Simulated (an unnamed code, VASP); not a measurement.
**GeSe2: VASP beside the unnamed code**

One calculation is typed for both programs; each brings its own data sets. How far apart do they land? The cell is taken from a series of runs on this material, whose earlier steps may have relaxed, scaled, displaced or heated it; both programs get it as it stands.

Program: the unnamed code. Level of theory: plane waves, with VASP 6.6.1 beside it; HSE06. Results are calculated unless marked as measured.

**1. Starting point**

The cell holds 6 atoms: 2 Ge and 4 Se. Cell: a = 3.599 Å, b = 3.599 Å, c = 41.000 Å, α = 90.0°, β = 90.0°, γ = 120.0°. Vacuum lies along c.

As a file:

```cif
data_structure
_symmetry_space_group_name_H-M 'P 1'
_symmetry_Int_Tables_number 1
_cell_length_a 3.5989
_cell_length_b 3.5989
_cell_length_c 41.0000
_cell_angle_alpha 90.000
_cell_angle_beta 90.000
_cell_angle_gamma 120.000
_cell_volume 459.89
loop_
_atom_site_label
_atom_site_type_symbol
_atom_site_fract_x
_atom_site_fract_y
_atom_site_fract_z
_atom_site_occupancy
Ge1 Ge 0.00000 0.00000 0.42838 1
Ge2 Ge 0.66667 0.33333 0.57170 1
Se3 Se 0.33333 0.66667 0.46567 1
Se4 Se 0.66667 0.33333 0.39140 1
Se5 Se 0.33333 0.66667 0.60860 1
Se6 Se 0.00000 0.00000 0.53468 1
```

**2. VASP: G0W0 gap, HSE06**

Quasiparticle shifts depend on high empty states and on the cores, so they are the hardest test of two PAW sets.

Lines of VASP's logs that name or quote its potential files are left out.

The run reads the wave functions of an earlier VASP run, which isn't shown here.

The input, INCAR:

```
SYSTEM = GeSe2
PREC = Accurate
ENCUT = 400
ISMEAR = 0
SIGMA = 0.01
LREAL = .FALSE.
LHFCALC = .TRUE.
AEXX = 0.25
GGA = PE
HFSCREEN = 0.2
LASPH = .TRUE.
NBANDS = 417
PRECFOCK = Fast
ALGO = EVGW0
NELMGW = 1
ENCUTGW = 52
NOMEGA = 64
NBANDSGW = 34
LWAVE = .FALSE.
LCHARG = .FALSE.
```

The input, POSCAR:

```
GeSe2
1.0
    3.5989089610      0.0000000000      0.0000000000
   -1.7994544805      3.1167465861      0.0000000000
    0.0000000000      0.0000000000     41.0000000000
Ge Se
2 4
Direct
    0.0000000000      0.0000000000      0.4283791728
    0.6666666667      0.3333333333      0.5717047157
    0.3333333333      0.6666666667      0.4656672261
    0.6666666667      0.3333333333      0.3914013374
    0.3333333333      0.6666666667      0.6085986626
    0.0000000000      0.0000000000      0.5346809785
```

The input, KPOINTS:

```
Automatic mesh
0
Gamma
3 3 1
0 0 0
```

PAW data sets: Ge_d_GW and Se_GW (PBE family, release 64).

Launch:

```sh
export OMP_NUM_THREADS=3
mpirun -np 1 vasp_std
```

Numbers of over 12 decimals in the logs are rounded to 6 here.

Output:

```text
[banner, memory and clock lines left out]
running    1 mpi-ranks, on    1 nodes
 distrk:  each k-point on    1 cores,    1 groups
 distr:  one band on    1 cores,    1 groups
 Offloading initialized ...    1 GPUs detected
 POSCAR found type information on POSCAR GeSe
 POSCAR found :  2 types and       6 ions
|                                                                             |
|           W    W    AA    RRRRR   N    N  II  N    N   GGGG   !!!           |
|           W    W   A  A   R    R  NN   N  II  NN   N  G    G  !!!           |
|           W    W  A    A  R    R  N N  N  II  N N  N  G       !!!           |
|           W WW W  AAAAAA  RRRRR   N  N N  II  N  N N  G  GGG   !            |
|           WW  WW  A    A  R   R   N   NN  II  N   NN  G    G                |
|           W    W  A    A  R    R  N    N  II  N    N   GGGG   !!!           |
|                                                                             |
|     The default for ENCUTGWSOFT is different in this version of VASP.       |
|     please manually set ENCUTGWSOFT =52 in the INCAR file.                  |
|                                                                             |

 LDA part: xc-table for (Slater+PW92), standard interpolation
 found WAVECAR, reading the header
 POSCAR, INCAR and KPOINTS ok, starting setup
 FFT: planning ... GRIDC
 FFT: planning ... GRID_SOFT
 FFT: planning ... GRID
 reading WAVECAR
 the WAVECAR file was read successfully
 initial charge from wavefunction

 The Fermi energy was updated, please check that it is located mid-gap
 values below the HOMO (VB) or above the LUMO (CB) will cause erroneous energies
 E-fermi :  -2.9027

 calculate exact exchange contribution
 the WAVEDER file was read successfully
energies w=
    0.000    0.000    0.495    0.000    0.988    0.000    1.479    0.000
    1.967    0.000    2.451    0.000    2.931    0.000    3.405    0.000
    3.873    0.000    4.335    0.000    4.790    0.000    5.240    0.000
    5.683    0.000    6.121    0.000    6.553    0.000    6.980    0.000
    7.402    0.000    7.820    0.000    8.236    0.000    8.648    0.000
    9.059    0.000    9.469    0.000    9.879    0.000   10.290    0.000
   10.703    0.000   11.118    0.000   11.538    0.000   11.962    0.000
   12.393    0.000   12.831    0.000   13.279    0.000   13.737    0.000
   14.207    0.000   14.692    0.000   15.192    0.000   15.712    0.000
   16.252    0.000   16.817    0.000   17.409    0.000   18.032    0.000
   18.691    0.000   19.391    0.000   20.137    0.000   20.936    0.000
   21.797    0.000   22.729    0.000   23.744    0.000   24.855    0.000
   26.081    0.000   27.442    0.000   28.964    0.000   30.681    0.000
   32.635    0.000   34.883    0.000   37.497    0.000   40.580    0.000
   44.268    0.000   48.762    0.000   54.357    0.000   61.509    0.000
   70.965    0.000   84.036    0.000  103.252    0.000  134.211    0.000
 responsefunction array rank=     408
 LDA part: xc-table for (Slater+PW92), standard interpolation

 allocating  64 responsefunctions rank=   408
 shmem allocating  64 responsefunctions rank=   408
 response function shared by NCSHMEM nodes    1
 Doing            64  frequencies on each core in blocks of            64
NQ=   1    0.0000    0.0000    0.0000,
|.........|.........|.........|.........|.........|.........|.........|.........
 performed        268000 updates of chi_q(r,r)
 total number of BLAS operations        317.86 Gflops
NQ=   2    0.3333    0.0000    0.0000,
|.........|.........|.........|.........|.........|.........|.........|.........
 performed        706000 updates of chi_q(r,r)
 total number of BLAS operations        851.05 Gflops
NQ=   3    0.3333    0.3333    0.0000,
|.........|.........|.........|.........|.........|.........|.........|.........
 performed       1030000 updates of chi_q(r,r)
 total number of BLAS operations       1283.55 Gflops
 resolving degeneracies of screened two electron integrals

 calculate QP shifts <psi_nk| G(iteration)W_0 |psi_nk>: iteration 1
 entering main loop
```

From OUTCAR (step 2):

```text
ion  position               nearest neighbor table
   1  0.000  0.000  0.428-   4 2.57   4 2.57   4 2.57   3 2.58   3 2.58   3 2.58
   2  0.667  0.333  0.572-   5 2.57   5 2.57   5 2.57   6 2.57   6 2.57   6 2.57
   3  0.333  0.667  0.466-   1 2.58   1 2.58   1 2.58
   4  0.667  0.333  0.391-   1 2.57   1 2.57   1 2.57
   5  0.333  0.667  0.609-   2 2.57   2 2.57   2 2.57
   6  0.000  0.000  0.535-   2 2.57   2 2.57   2 2.57

  LATTYP: Found a hexagonal cell.
 ALAT       =     3.5989089610
 C/A-ratio  =    11.3923415247

 Subroutine GETGRP returns: Found  6 space group operations
 (whereof  6 operations were pure point group operations)

The static configuration has the point symmetry C_3v.

 Found      3 irreducible k-points:

   k-points           NKPTS =      3   k-points in BZ     NKDIM =      9   number of bands    NBANDS=    417

   dimension x,y,z NGX =    24 NGY =   24 NGZ =  270
   dimension x,y,z NGXF=    48 NGYF=   48 NGZF=  540

   ENCUT  =  400.0 eV  29.40 Ry    5.42 a.u.   5.87  5.87 66.86*2*pi/ulx,y,z

   NELECT =      52.0000    total number of electrons

  energy-cutoff  :      400.00
  volume of cell :      459.89
      direct lattice vectors                 reciprocal lattice vectors
     3.598908961  0.000000000  0.000000000     0.277861988  0.160423694 -0.000000000
    -1.799454480  3.116746586  0.000000000     0.000000000  0.320847388  0.000000000
     0.000000000  0.000000000 41.000000000     0.000000000 -0.000000000  0.024390244

 k-points in reciprocal lattice and weights: Automatic mesh
   0.00000000  0.00000000  0.00000000       0.111
   0.33333333  0.00000000  0.00000000       0.667
   0.33333333  0.33333333  0.00000000       0.222

 E-fermi :  -2.9027

 QP shifts <psi_nk| G(iteration)W_0 |psi_nk>: iteration 1
 for sc-GW calculations column KS-energies equals QP-energies in previous step
 and V_xc(KS)=  KS-energies - (<T + V_ion + V_H > + <T+V_H+V_ion>^1  + <V_x>^1)
 k-point   1 :       0.0000    0.0000    0.0000
  band No.  KS-energies  QP-energies   sigma(KS)   V_xc(KS)     V^pw_x(r,r')   Z            occupation Imag(sigma)
    ...
     23      -3.6376      -3.0931     -12.3872     -13.0325     -14.8247       0.8438       2.0000       0.0158
     24      -3.6376      -3.0931     -12.3872     -13.0325     -14.8247       0.8438       2.0000       0.0158
     25      -3.4938      -2.9320     -12.4202     -13.0807     -14.8081       0.8506       2.0000       0.0087
     26      -3.4938      -2.9320     -12.4202     -13.0807     -14.8081       0.8506       2.0000       0.0087
     27      -1.6031      -1.2474     -10.7635     -11.1643      -7.6168       0.8872       0.0000       0.0048
     28      -0.6703      -0.2850     -11.0154     -11.4549      -7.4805       0.8767       0.0000      -0.0445
     29       0.7347       0.8953      -9.9546     -10.1368      -5.6763       0.8815       0.0000      -0.0360
     30       0.8327       0.9761      -9.9769     -10.1402      -5.6941       0.8781       0.0000      -0.0368
    ...

 k-point   2 :       0.3333    0.0000    0.0000
  band No.  KS-energies  QP-energies   sigma(KS)   V_xc(KS)     V^pw_x(r,r')   Z            occupation Imag(sigma)
    ...
     23      -4.9459      -4.4314     -11.6046     -12.2151     -14.1046       0.8429       2.0000       0.0515
     24      -4.1734      -3.6308     -11.8012     -12.4316     -13.9824       0.8609       2.0000       0.0051
     25      -3.9505      -3.4190     -12.1780     -12.8082     -14.6469       0.8433       2.0000       0.0277
     26      -3.6351      -3.0905     -12.3227     -12.9636     -14.6657       0.8498       2.0000       0.0083
     27      -2.3116      -2.0140     -10.6700     -11.0125      -7.7245       0.8689       0.0000       0.0131
     28      -1.9417      -1.6429     -10.6909     -11.0357      -7.5602       0.8668       0.0000      -0.0018
     29       1.5456       1.6208      -9.6553      -9.7397      -5.5565       0.8903       0.0000      -0.0534
     30       1.7197       1.7189      -9.4003      -9.3994      -5.2472       0.8860       0.0000      -0.0612
    ...

 k-point   3 :       0.3333    0.3333    0.0000
  band No.  KS-energies  QP-energies   sigma(KS)   V_xc(KS)     V^pw_x(r,r')   Z            occupation Imag(sigma)
    ...
     23      -5.2229      -4.7179     -11.5081     -12.1037     -14.1682       0.8479       2.0000       0.0979
     24      -4.8293      -4.3413     -11.6000     -12.1749     -14.0044       0.8488       2.0000       0.0477
     25      -4.8252      -4.2887     -11.5878     -12.2164     -13.9556       0.8536       2.0000       0.0482
     26      -4.2869      -3.7629     -11.8830     -12.4973     -14.1646       0.8529       2.0000       0.0181
     27      -1.5506      -1.2337     -10.7299     -11.0959      -7.7551       0.8661       0.0000      -0.0006
     28      -1.4966      -1.1693     -10.9006     -11.2779      -7.9582       0.8673       0.0000      -0.0041
     29       2.0830       2.1299      -9.6953      -9.7484      -5.7977       0.8830       0.0000      -0.0525
     30       2.3670       2.4046      -9.7293      -9.7716      -5.6473       0.8875       0.0000      -0.0904
    ...
```

**Going back to the frequency grid**

VASP gave no warning about it, but the frequency grid of VASP's run of step 2 is coarse. The input set NOMEGA = 64 and nothing else about the grid, which reaches 134 eV with a spacing of 0.41 eV near 10 eV. Unless CSHIFT is set, fewer frequencies also mean a wider broadening of the response, and a wide broadening shifts the quasiparticle levels.

The rerun takes more frequencies, sets the end of the grid's dense part (OMEGAMAX), and fixes CSHIFT so that grid and broadening can be tested one at a time. After a fresh ground state and empty bands, the GW step runs with these changes:

```diff
-NBANDS = 417
+NBANDS = 418
-NOMEGA = 64
+NOMEGA = 384
+MAXMEM = 1400
+OMEGAMAX = 30
+CSHIFT = 0.2
```

MAXMEM only caps each rank's memory. NBANDS is rounded up to a multiple of the ranks. Started by `mpirun -np 22 vasp_std`, it gives these band edges in OUTCAR:

```text
 k-point   1 :       0.0000    0.0000    0.0000
  band No.  KS-energies  QP-energies   sigma(KS)   V_xc(KS)     V^pw_x(r,r')   Z            occupation Imag(sigma)
    ...
     26      -3.4938      -2.8780     -12.3584     -13.0807     -14.8081       0.8526       2.0000       0.0021
    ...
 k-point   2 :       0.3333    0.0000    0.0000
  band No.  KS-energies  QP-energies   sigma(KS)   V_xc(KS)     V^pw_x(r,r')   Z            occupation Imag(sigma)
    ...
     27      -2.3116      -2.0561     -10.7216     -11.0125      -7.7245       0.8781       0.0000       0.0007
```

The series that tests it:

| run | NOMEGA | OMEGAMAX (eV) | CSHIFT (eV) | spacing near 10 eV (eV) | gap (eV) |
| --- | --- | --- | --- | --- | --- |
| first run | 64 | default | default | 0.41 | 0.918 |
| the same again | 64 | default | default | 0.41 | 0.918 |
| test | 192 | 30 | 0.4 | 0.29 | 0.900 |
| test | 192 | 30 | 0.2 | 0.29 | 0.811 |
| rerun | 384 | 30 | 0.2 | 0.14 | 0.822 |
| test | 384 | 30 | 0.1 | 0.14 | 0.795 |

Doubling the grid from 192 to 384 points moves the gap by 11 meV. Halving the broadening from 0.4 to 0.2 eV moves it by 89 meV, and halving it again by 27 meV. So the frequency integration is still uncertain by about 0.07 eV. The first run was on 1 × NVIDIA H100 80GB HBM3 (shared with other runs) with 1 MPI rank × 3 threads of AMD EPYC 7R13 (Zen 3), shared host. The new runs used another build of VASP 6.6.1, on 22 MPI ranks of AMD EPYC (Zen 3) in a virtual machine, shared host.

The quasiparticle gap on this mesh is 0.82 eV, not 0.92 eV: the first grid put it 0.10 eV (12 %) too high. The smallest direct gap goes from 1.08 to 0.98 eV. Anything else that rests on VASP's first quasiparticle levels still carries the first grid's error. The reruns keep the bands, response cutoff and k mesh of the first, so they say nothing about convergence in those.

[end of part 1 of 2]

[Lines on the potential files, build, host, timing and source positions are cut from VASP's logs without a mark.]

[Logs are printed without paths, hosts, clocks, repeated set-up lines and the standing remarks that a program may print on its own settings, such as how far it seeks lower states.]

[Hosts, paths, dates, database ids (printed as entryN), source tags and the programs' standing remarks are cut or masked in the printed files.]

[VASP runs that did not converge can be left out without a line of their own.]
